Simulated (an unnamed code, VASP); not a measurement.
# SiO2 in two plane-wave programs, part 2 of 3

One calculation is typed for both programs; each brings its own data sets. How far apart do they land? The cell is taken from a series of runs on this material, whose earlier steps may have relaxed, scaled, displaced or heated it; both programs get it as it stands.

VASP 6.6.1 and the unnamed code.

So far: The starting structure; the unnamed code: zone-centre phonons, LDA, pair 1.

### Step 3. VASP: zone-centre phonons, LDA, pair 1

Level of this step: LDA; plane waves and PAW (Si, O) (VASP).

The same cell, functional (in two slightly different forms) and mesh now go to VASP, with its own data sets.

Lines of VASP's logs that name or quote its potential files are left out.

The input, INCAR:

```
SYSTEM = SiO2
PREC = Accurate
ENCUT = 600
EDIFF = 1E-08
NELM = 120
ISMEAR = 0
SIGMA = 0.01
LREAL = .FALSE.
ALGO = Normal
GGA = CA
NBANDS = 14
LORBIT = 11
LWAVE = .FALSE.
LCHARG = .FALSE.
ISIF = 2
LDIPOL = .TRUE.
IDIPOL = 3
DIPOL = 0.5 0.5 0.348
LVHAR = .TRUE.
IBRION = 8
LASPH = .TRUE.
GGA_COMPAT = .FALSE.
EFERMI = MIDGAP
NELMDL = -8
KPAR = 2
```

The input, POSCAR:

```
SiO2
1.0
    2.6601456868      0.0000000000      0.0000000000
   -1.3300728434      2.2366541189      0.0000000000
    0.0000000000      0.0000000000     28.7000000000
Si O
1 2
Direct
    0.3344915657      0.6689831313      0.3484320557
    0.6660875505      0.3321751010      0.3857589050
    0.6660875505      0.3321751010      0.3111052064
```

The input, KPOINTS:

```
Automatic mesh
0
Gamma
12 12 1
0 0 0
```

PAW data sets: Si and O (LDA family, release 64).

Run with:

```console
mpirun -np 2 vasp_std
```

Numbers of over 12 decimals in the logs are rounded to 6 here.

Log:

```text
[banner, memory and clock lines left out]
running    2 mpi-ranks, on    1 nodes
 distrk:  each k-point on    1 cores,    2 groups
 distr:  one band on    1 cores,    1 groups

 POSCAR found type information on POSCAR SiO
 POSCAR found :  2 types and       3 ions
 LDA part: xc-table for (Slater(with rela. corr.)+CA(PZ))
 , standard interpolation
 POSCAR, INCAR and KPOINTS ok, starting setup
 FFT: planning ... GRIDC
 FFT: planning ... GRID_SOFT
 FFT: planning ... GRID
 WAVECAR not read
 entering main loop
       N       E                     dE             d eps       ncg     rms          rms(c)
DAV:   1     0.167926158751E+03    0.16793E+03   -0.63680E+03  1212   0.945E+02
DAV:   2    -0.696339704648E+01   -0.17489E+03   -0.15185E+03  2168   0.206E+02
DAV:   3    -0.248457536651E+02   -0.17882E+02   -0.17710E+02  1534   0.898E+01
DAV:   4    -0.251629349453E+02   -0.31718E+00   -0.31615E+00  1648   0.137E+01
DAV:   5    -0.251690915712E+02   -0.61566E-02   -0.61520E-02  1540   0.184E+00
DAV:   6    -0.251692608878E+02   -0.16932E-03   -0.16930E-03  1594   0.303E-01
DAV:   7    -0.251692668554E+02   -0.59676E-05   -0.59672E-05  1588   0.525E-02
DAV:   8    -0.251692670984E+02   -0.24293E-06   -0.24292E-06  1630   0.101E-02    0.111E+01
DAV:   9    -0.229225293375E+02    0.22467E+01   -0.69191E+00  1534   0.213E+01    0.514E+00
DAV:  10    -0.228937273177E+02    0.28802E-01   -0.36731E-01  1588   0.476E+00    0.207E+00
DAV:  11    -0.228692752006E+02    0.24452E-01   -0.24157E-02  1594   0.149E+00    0.688E-01
DAV:  12    -0.228655405172E+02    0.37347E-02   -0.38804E-03  1600   0.598E-01    0.116E-01
DAV:  13    -0.228656161652E+02   -0.75648E-04   -0.27325E-04  1492   0.128E-01    0.520E-02
DAV:  14    -0.228656515798E+02   -0.35415E-04   -0.16277E-05  1792   0.345E-02    0.174E-02
[...]
DAV:  21    -0.228658184717E+02   -0.23427E-05   -0.55945E-08  1540   0.810E-04    0.130E-04
DAV:  22    -0.228658194648E+02   -0.99307E-06   -0.16331E-08  1364   0.485E-04    0.207E-04
DAV:  23    -0.228658196158E+02   -0.15102E-06   -0.53876E-10  1328   0.135E-04    0.595E-05
DAV:  24    -0.228658198771E+02   -0.26130E-06   -0.37071E-09  1204   0.222E-04    0.169E-05
DAV:  25    -0.228658199115E+02   -0.34432E-07   -0.16540E-10  1280   0.766E-05    0.273E-05
DAV:  26    -0.228658199232E+02   -0.11676E-07    0.53970E-12  1190   0.401E-05    0.768E-06
DAV:  27    -0.228658199346E+02   -0.11366E-07    0.25313E-11  1118   0.392E-05    0.167E-06
DAV:  28    -0.228658199371E+02   -0.25015E-08    0.45002E-11  1202   0.197E-05
   1 F= -.22865820E+02 E0= -.22865820E+02  d E =0.000000E+00
 Linear response reoptimize wavefunctions to high precision
DAV:   1    -0.228658199369E+02    0.22010E-09    0.52805E-11  1196   0.875E-06
DAV:   2    -0.228658199369E+02    0.72760E-11    0.54205E-11  1190   0.292E-06
 Linear response DOF=           6
 Linear response progress:
  Degree of freedom:   1/  6
       N       E                     dE             d eps       ncg     rms          rms(c)
RMM:   1    -0.126203554766E-01   -0.12620E-01    0.92801E-03  4656   0.101E+00
RMM:   2    -0.119594537709E-01    0.66090E-03   -0.60474E-04  3495   0.190E-01    0.125E-01
RMM:   3    -0.119244862906E-01    0.34967E-04   -0.37313E-05  3364   0.458E-02    0.750E-02
RMM:   4    -0.119672314895E-01   -0.42745E-04   -0.47136E-05  3631   0.489E-02    0.427E-03
RMM:   5    -0.119496487178E-01    0.17583E-04   -0.19758E-06  3627   0.882E-03    0.144E-03
RMM:   6    -0.119466519651E-01    0.29968E-05   -0.16264E-07  3753   0.173E-03    0.386E-04
RMM:   7    -0.119455582371E-01    0.10937E-05   -0.90521E-09  3867   0.578E-04    0.616E-05
RMM:   8    -0.119454173798E-01    0.14086E-06   -0.95716E-09  3901   0.116E-04    0.284E-05
RMM:   9    -0.119455037435E-01   -0.86364E-07   -0.10227E-08  3847   0.353E-05    0.203E-06
RMM:  10    -0.119455101373E-01   -0.63938E-08   -0.34580E-09  4041   0.884E-06    0.118E-06
 first order change of Fermi-energy   0.69947E-05
 force on displaced ion       1 direction 1 :  -9.113  -0.002   0.000
 Linear response progress:
  Degree of freedom:   2/  6
       N       E                     dE             d eps       ncg     rms          rms(c)
RMM:   1    -0.125618293382E-01   -0.12562E-01    0.99187E-03  2689   0.102E+00
RMM:   2    -0.118673068116E-01    0.69452E-03   -0.61385E-04  2016   0.194E-01    0.137E-01
RMM:   3    -0.118222348020E-01    0.45072E-04   -0.54939E-05  1952   0.537E-02    0.813E-02
RMM:   4    -0.118634129278E-01   -0.41178E-04   -0.56075E-05  2154   0.530E-02    0.491E-03
RMM:   5    -0.118546774775E-01    0.87355E-05   -0.85033E-07  2192   0.700E-03    0.230E-03
RMM:   6    -0.118461081077E-01    0.85694E-05   -0.30536E-07  2227   0.404E-03    0.451E-04
RMM:   7    -0.118450918616E-01    0.10162E-05   -0.71373E-09  2288   0.744E-04    0.113E-04
RMM:   8    -0.118448599751E-01    0.23189E-06    0.30716E-10  2309   0.141E-04    0.388E-05
RMM:   9    -0.118449574804E-01   -0.97505E-07   -0.85717E-10  2286   0.569E-05    0.111E-05
RMM:  10    -0.118449833072E-01   -0.25827E-07    0.40383E-11  2314   0.392E-05    0.890E-06
RMM:  11    -0.118449849070E-01   -0.15998E-08    0.19953E-09  2321   0.635E-05    0.272E-06
 first order change of Fermi-energy  -0.24579E+00
 force on displaced ion       1 direction 2 :   0.000 -11.756  -0.000
 Linear response progress:
[...]
RMM:   7    -0.405861417399E-01   -0.50665E-04   -0.17995E-05  2291   0.311E-02    0.405E-03
RMM:   8    -0.406873682144E-01   -0.10123E-03   -0.23633E-05  2210   0.187E-02    0.174E-03
RMM:   9    -0.407166358966E-01   -0.29268E-04   -0.47334E-06  2338   0.933E-03    0.133E-03
RMM:  10    -0.407338306569E-01   -0.17195E-04   -0.61718E-07  2322   0.442E-03    0.536E-04
RMM:  11    -0.407364397253E-01   -0.26091E-05   -0.40568E-07  2317   0.224E-03    0.330E-04
RMM:  12    -0.407356938552E-01    0.74587E-06   -0.19733E-07  2375   0.154E-03    0.141E-04
RMM:  13    -0.407326688704E-01    0.30250E-05    0.33507E-07  2383   0.605E-04    0.883E-05
RMM:  14    -0.407289009479E-01    0.37679E-05    0.94116E-08  2365   0.370E-04    0.791E-05
RMM:  15    -0.407261931226E-01    0.27078E-05    0.25158E-07  2368   0.274E-04    0.317E-05
RMM:  16    -0.407243493052E-01    0.18438E-05   -0.62275E-08  2335   0.209E-04    0.117E-05
RMM:  17    -0.407238982660E-01    0.45104E-06   -0.40648E-08  2338   0.875E-05    0.435E-06
RMM:  18    -0.407236532005E-01    0.24507E-06    0.34891E-09  2331   0.644E-05    0.425E-06
RMM:  19    -0.407236106309E-01    0.42570E-07   -0.16292E-08  2310   0.171E-05    0.114E-06
RMM:  20    -0.407236013033E-01    0.93275E-08   -0.25503E-08  2123   0.680E-06    0.613E-07
 first order change of Fermi-energy   0.45293E-01
 force on displaced ion       1 direction 3 :  -0.000   0.000 -34.883
 Linear response progress:
  Degree of freedom:   4/  6
       N       E                     dE             d eps       ncg     rms          rms(c)
RMM:   1    -0.346019238882E+00   -0.34602E+00    0.28002E-01  4233   0.433E+00
RMM:   2    -0.340552871965E+00    0.54664E-02   -0.10126E-02  3441   0.652E-01    0.221E-01
RMM:   3    -0.341813378114E+00   -0.12605E-02   -0.67455E-04  3066   0.187E-01    0.121E-01
RMM:   4    -0.343771331518E+00   -0.19580E-02   -0.48698E-04  3209   0.157E-01    0.197E-02
RMM:   5    -0.343670277503E+00    0.10105E-03   -0.23959E-05  3634   0.332E-02    0.313E-03
RMM:   6    -0.343642580775E+00    0.27697E-04   -0.60714E-07  3905   0.651E-03    0.914E-04
RMM:   7    -0.343654237733E+00   -0.11657E-04   -0.38908E-08  3930   0.140E-03    0.165E-04
RMM:   8    -0.343654108984E+00    0.12875E-06    0.36270E-08  4057   0.249E-04    0.633E-05
RMM:   9    -0.343654457539E+00   -0.34855E-06    0.52348E-08  4055   0.693E-05    0.138E-05
RMM:  10    -0.343654468497E+00   -0.10958E-07   -0.64630E-09  4093   0.230E-05    0.338E-06
RMM:  11    -0.343654479968E+00   -0.11471E-07   -0.45831E-09  3972   0.124E-05    0.162E-06
RMM:  12    -0.343654485560E+00   -0.55925E-08   -0.78117E-09  3670   0.108E-05    0.282E-07
 first order change of Fermi-energy  -0.30886E-04
 force on displaced ion       2 direction 1 :   0.602   0.003   0.001
 Linear response progress:
  Degree of freedom:   5/  6
       N       E                     dE             d eps       ncg     rms          rms(c)
RMM:   1    -0.345524552833E+00   -0.34552E+00    0.28088E-01  2469   0.433E+00
RMM:   2    -0.340128611508E+00    0.53959E-02   -0.10612E-02  2007   0.664E-01    0.217E-01
RMM:   3    -0.341419757716E+00   -0.12911E-02   -0.65626E-04  1789   0.185E-01    0.120E-01
RMM:   4    -0.343388154116E+00   -0.19684E-02   -0.46647E-04  1885   0.154E-01    0.195E-02
RMM:   5    -0.343339626057E+00    0.48528E-04   -0.23711E-05  2255   0.324E-02    0.679E-03
RMM:   6    -0.343280277407E+00    0.59349E-04   -0.22483E-06  2249   0.952E-03    0.140E-03
RMM:   7    -0.343282352037E+00   -0.20746E-05   -0.56438E-08  2316   0.178E-03    0.504E-04
RMM:   8    -0.343288742259E+00   -0.63902E-05    0.14863E-08  2202   0.640E-04    0.104E-04
RMM:   9    -0.343287184875E+00    0.15574E-05   -0.38945E-09  2330   0.190E-04    0.413E-05
RMM:  10    -0.343287671938E+00   -0.48706E-06   -0.27905E-09  2346   0.684E-05    0.835E-06
RMM:  11    -0.343287694085E+00   -0.22147E-07   -0.13919E-09  2367   0.212E-05    0.446E-06
RMM:  12    -0.343287688468E+00    0.56174E-08   -0.33101E-09  2306   0.345E-05    0.283E-06
 first order change of Fermi-energy   0.12341E+00
 force on displaced ion       2 direction 2 :  -0.000  -0.912  -0.753
 Linear response progress:
  Degree of freedom:   6/  6
       N       E                     dE             d eps       ncg     rms          rms(c)
RMM:   1    -0.407252973986E+00   -0.40725E+00    0.60639E-01  2963   0.475E+00
RMM:   2    -0.399789018139E+00    0.74640E-02   -0.21309E-02  2196   0.108E+00    0.342E-01
RMM:   3    -0.399424371102E+00    0.36465E-03   -0.86761E-03  2160   0.578E-01    0.152E-01
[... 14 lines left out ...]
RMM:  18    -0.400483947867E+00    0.57598E-07    0.11492E-08  2217   0.293E-05    0.101E-06
RMM:  19    -0.400483972270E+00   -0.24402E-07    0.21207E-09  2183   0.140E-05    0.469E-07
RMM:  20    -0.400484034913E+00   -0.62643E-07    0.65617E-09  2123   0.137E-05    0.415E-07
RMM:  21    -0.400484075301E+00   -0.40388E-07    0.13369E-08  2154   0.120E-05    0.334E-07
RMM:  22    -0.400484125205E+00   -0.49905E-07    0.17912E-08  2109   0.118E-05    0.113E-07
RMM:  23    -0.400484135448E+00   -0.10243E-07    0.26285E-08  1861   0.109E-05    0.558E-08
 first order change of Fermi-energy  -0.18117E+01
 force on displaced ion       2 direction 3 :   0.000  -0.864 -38.334
 Linear response finished
```

OUTCAR, selected parts (step 3):

```text
ion  position               nearest neighbor table
   1  0.334  0.669  0.348-   2 1.83   3 1.83   2 1.87   3 1.87   2 1.87   3 1.87
   2  0.666  0.332  0.386-   1 1.83   1 1.87   1 1.87
   3  0.666  0.332  0.311-   1 1.83   1 1.87   1 1.87

  LATTYP: Found a base centered orthorhombic cell.
 ALAT       =     2.6601456868
 B/A-ratio  =     1.6816027257
 C/A-ratio  =    10.7888827828

 Subroutine GETGRP returns: Found  4 space group operations
 (whereof  2 operations were pure point group operations)

The static configuration has the point symmetry C_1h.
 The point group associated with its full space group is C_2v.

 Found     43 irreducible k-points:

   k-points           NKPTS =     43   k-points in BZ     NKDIM =     43   number of bands    NBANDS=     14

   dimension x,y,z NGX =    24 NGY =   24 NGZ =  240
   dimension x,y,z NGXF=    48 NGYF=   48 NGZF=  480

   ENCUT  =  600.0 eV  44.10 Ry    6.64 a.u.   5.31  5.20 57.32*2*pi/ulx,y,z

   NELECT =      16.0000    total number of electrons

 k-points in reciprocal lattice and weights: Automatic mesh
   0.00000000  0.00000000  0.00000000       0.007
   0.08333333  0.00000000  0.00000000       0.028
   0.16666667  0.00000000  0.00000000       0.028
   0.25000000  0.00000000  0.00000000       0.028
   0.33333333  0.00000000  0.00000000       0.028
   0.41666667  0.00000000  0.00000000       0.028
   0.50000000  0.00000000  0.00000000       0.014
   0.00000000  0.08333333  0.00000000       0.014
   0.08333333  0.08333333  0.00000000       0.028
[...]
0.16666667  0.41666667  0.00000000       0.014
   0.00000000  0.50000000  0.00000000       0.007

 dipolmoment           0.000000      0.000000      0.000000 electrons x Angstroem

 average (electrostatic) potential at core
       1 -97.9152       2 -82.1074       3 -82.1074

  Total       -2.6852621     -0.4497312      0.0789757      0.0000000      0.0000000      0.0000000
  in kB      -25.1948121     -4.2196595      0.7409997      0.0000000      0.0000000      0.0000000
  external PRESSURE =      -9.5578240 kB  Pullay stress =       0.0000000 kB

  energy-cutoff  :      600.00
  volume of cell :      170.76
      direct lattice vectors                 reciprocal lattice vectors
     2.660145687  0.000000000  0.000000000     0.375919261  0.223548199  0.000000000
    -1.330072843  2.236654119  0.000000000     0.000000000  0.447096398  0.000000000
     0.000000000  0.000000000 28.700000000     0.000000000  0.000000000  0.034843206

 POSITION                                       TOTAL-FORCE (eV/Angst)
 -----------------------------------------------------------------------------------
      0.00000      1.49628     10.00000         0.000000     -0.018118     -0.000000
      1.33007      0.74296     11.07128        -0.000000      0.009059      0.080129
      1.33007      0.74296      8.92872        -0.000000      0.009059     -0.080129
 -----------------------------------------------------------------------------------
    total drift:                                0.000000      0.000004      0.000098

 Eigenvectors and eigenvalues of the dynamical matrix
 ----------------------------------------------------

   1 f  =   28.750607 THz   180.645389 2PiTHz  959.017007 cm-1   118.902901 meV
             X         Y         Z           dx          dy          dz
      0.000000  1.496284 10.000000    -0.000000    0.000000   -0.617854
      1.330073  0.742961 11.071281     0.000000    0.014408    0.555806
      1.330073  0.742961  8.928719     0.000000   -0.014408    0.555806

   2 f  =   25.852324 THz   162.434940 2PiTHz  862.340692 cm-1   106.916571 meV
             X         Y         Z           dx          dy          dz
      0.000000  1.496284 10.000000    -0.000000   -0.025231   -0.000000
      1.330073  0.742961 11.071281     0.000000    0.016659    0.706685
      1.330073  0.742961  8.928719     0.000000    0.016659   -0.706685

   3 f  =   13.841737 THz    86.970198 2PiTHz  461.710647 cm-1    57.244799 meV
             X         Y         Z           dx          dy          dz
      0.000000  1.496284 10.000000     0.000000   -0.729200   -0.000000
      1.330073  0.742961 11.071281    -0.000000    0.483258   -0.024409
      1.330073  0.742961  8.928719    -0.000000    0.483258    0.024409

   4 f  =   12.209052 THz    76.711738 2PiTHz  407.250149 cm-1    50.492561 meV
             X         Y         Z           dx          dy          dz
      0.000000  1.496284 10.000000     0.729390    0.000000   -0.000000
      1.330073  0.742961 11.071281    -0.483731   -0.000000   -0.000000
      1.330073  0.742961  8.928719    -0.483731    0.000000   -0.000000

   5 f/i=    0.003286 THz     0.020645 2PiTHz    0.109599 cm-1     0.013588 meV
             X         Y         Z           dx          dy          dz
      0.000000  1.496284 10.000000    -0.000000   -0.683836    0.000000
      1.330073  0.742961 11.071281    -0.000000   -0.515931   -0.000045
      1.330073  0.742961  8.928719    -0.000000   -0.515931    0.000045

   6 f/i=    0.006965 THz     0.043764 2PiTHz    0.232335 cm-1     0.028806 meV
             X         Y         Z           dx          dy          dz
      0.000000  1.496284 10.000000     0.684098   -0.000000    0.000000
      1.330073  0.742961 11.071281     0.515757   -0.000000   -0.000000
      1.330073  0.742961  8.928719     0.515757   -0.000000    0.000000

   7 f/i=    4.394872 THz    27.613792 2PiTHz  146.597136 cm-1    18.175720 meV
             X         Y         Z           dx          dy          dz
      0.000000  1.496284 10.000000    -0.000000    0.000000    0.785517
      1.330073  0.742961 11.071281    -0.000000   -0.020067    0.437125
      1.330073  0.742961  8.928719    -0.000000    0.020067    0.437125

   8 f/i=    7.899815 THz    49.635999 2PiTHz  263.509450 cm-1    32.670993 meV
             X         Y         Z           dx          dy          dz
      0.000000  1.496284 10.000000     0.000000    0.000000   -0.034903
      1.330073  0.742961 11.071281     0.000000   -0.706675   -0.001080
      1.330073  0.742961  8.928719    -0.000000    0.706675   -0.001080

   9 f/i=    9.388034 THz    58.986760 2PiTHz  313.151120 cm-1    38.825773 meV
             X         Y         Z           dx          dy          dz
      0.000000  1.496284 10.000000    -0.000000    0.000000   -0.000000
      1.330073  0.742961 11.071281    -0.707107   -0.000000   -0.000000
      1.330073  0.742961  8.928719     0.707107    0.000000   -0.000000

 ELASTIC MODULI CONTR FROM IONIC RELAXATION (kBar)
 Direction    XX          YY          ZZ          XY          YZ          ZX
 --------------------------------------------------------------------------------
 XX         -15.8315      1.9633     38.9309      0.0000      0.0000     -0.0000
 YY           1.9633     -0.4188      7.3271     -0.0000     -0.0000      0.0000
 ZZ          38.9309      7.3271   -938.2988     -0.0000     -0.0000      0.0000
 XY           0.0000     -0.0000     -0.0000    -20.1277     -0.0000     -0.0000
 YZ          -0.0000     -0.0000     -0.0000     -0.0000     -0.4727      0.0000
 ZX          -0.0000      0.0000      0.0000     -0.0000      0.0000     -0.0000
 --------------------------------------------------------------------------------

 vacuum level on the upper side and lower side of the slab         2.299         2.299
```

The gap is read on the k-mesh alone, so it is an upper bound where the band edges lie off the mesh. Energies printed during the response cycles are not total energies of the cell.

### Step 4. Differences

Known differences besides the potentials themselves: the two LDA forms differ slightly; fixed occupations in the unnamed code, narrow Gaussian smearing in VASP; the unnamed code cuts the interaction across the vacuum, VASP repeats the sheet with a dipole correction (LDIPOL); the cutoff is 420 eV in the unnamed code and 600 eV in VASP; VASP's log shows a relativistic correction to its local exchange, the unnamed code's none. Total energies have different zeros and are not compared.

The two programs side by side:

| quantity | unnamed code | VASP | difference |
| --- | --- | --- | --- |
| frequency 3 of the sorted lists (cm⁻¹) | 0.0 | -146.6 | +146.6 |

That frequency is where the two lists differ most. Here are all the zone-centre modes by rising frequency (cm⁻¹; imaginary ones negative). Three are rigid translations and should lie at zero:

| program | modes |
| --- | --- |
| unnamed code | -319.8, -271.7, 0.0, 0.0, 0.0, 398.9, 453.5, 863.0, 885.6 |
| VASP | -313.2, -263.5, -146.6, -0.2, -0.1, 407.3, 461.7, 862.3, 959.0 |

Not compared: the zone-centre modes one by one (VASP has an acoustic mode far from zero). Where the cell holds vacuum, a pressure given here is an average over it and none of the material.

### Correction: the dipole correction in a response run

The input of VASP's phonon run in step 3 combines linear response (IBRION = 8) with the dipole correction (LDIPOL). VASP doesn't warn of that, but in this version the combination can spoil the modes that move atoms along the normal. The modes show it: a free slab can be moved in any direction at no cost, so three of them must be zero, yet only two lie within 10 cm⁻¹ of zero.

The rerun leaves the dipole correction out. Changes to INCAR:

```diff
-LDIPOL = .TRUE.
-IDIPOL = 3
-DIPOL = 0.5 0.5 0.348
-LVHAR = .TRUE.
-KPAR = 2
+KPAR = 4
```

KPAR shares the k points among the ranks. The runs side by side:

| run | LDIPOL |
| --- | --- |
| first run | on |
| rerun | off |
| finite displacements | on |

The modes in cm⁻¹, with imaginary ones negative and each column sorted, so that a row need not be the same vibration throughout:

| no. | first run | rerun | finite displacements | unnamed code, unchanged |
| --- | --- | --- | --- | --- |
| 1 | -313.2 | -313.1 | -314.5 | -319.8 |
| 2 | -263.5 | -263.5 | -265.2 | -271.7 |
| 3 | -146.6 | -0.2 | -0.2 | 0.0 |
| 4 | -0.2 | -0.1 | -0.1 | 0.0 |
| 5 | -0.1 | 0.0 | 0.0 | 0.0 |
| 6 | 407.3 | 407.2 | 407.3 | 398.9 |
| 7 | 461.7 | 461.7 | 461.7 | 453.5 |
| 8 | 862.3 | 861.3 | 861.4 | 863.0 |
| 9 | 959.0 | 875.0 | 880.5 | 885.6 |

Finite displacements (IBRION = 6) are an independent check, and do work with the dipole correction. Row by row, the rerun and that check differ by at most 5.5 cm⁻¹. The first run was on 2 MPI ranks of Intel Xeon Platinum 8488C (Sapphire Rapids), shared host. The new runs used another build of VASP 6.6.1, on 4 MPI ranks of AMD EPYC (Zen 3) in a virtual machine, shared host.

Row by row, the first run and the rerun differ most at no. 3 (-146.6 against -0.2 cm⁻¹) and no. 9 (959.0 against 875.0 cm⁻¹). Row by row, the rerun and the unnamed code differ most at no. 6 (407.2 against 398.9 cm⁻¹), no. 7 (461.7 against 453.5 cm⁻¹) and no. 9 (875.0 against 885.6 cm⁻¹). These values supersede the first ones. Other numbers and conclusions above still rest on the first settings, and may be off too.

[end of part 2 of 3]

[Lines on the potential files, build, host, timing and source positions are cut from VASP's logs without a mark.]

[Logs are printed without paths, hosts, clocks, repeated set-up lines and the standing remarks that a program may print on its own settings, such as how far it seeks lower states.]

[Hosts, paths, dates, database ids (printed as entryN), source tags and the programs' standing remarks are cut or masked in the printed files.]

[VASP runs that did not converge can be left out without a line of their own.]
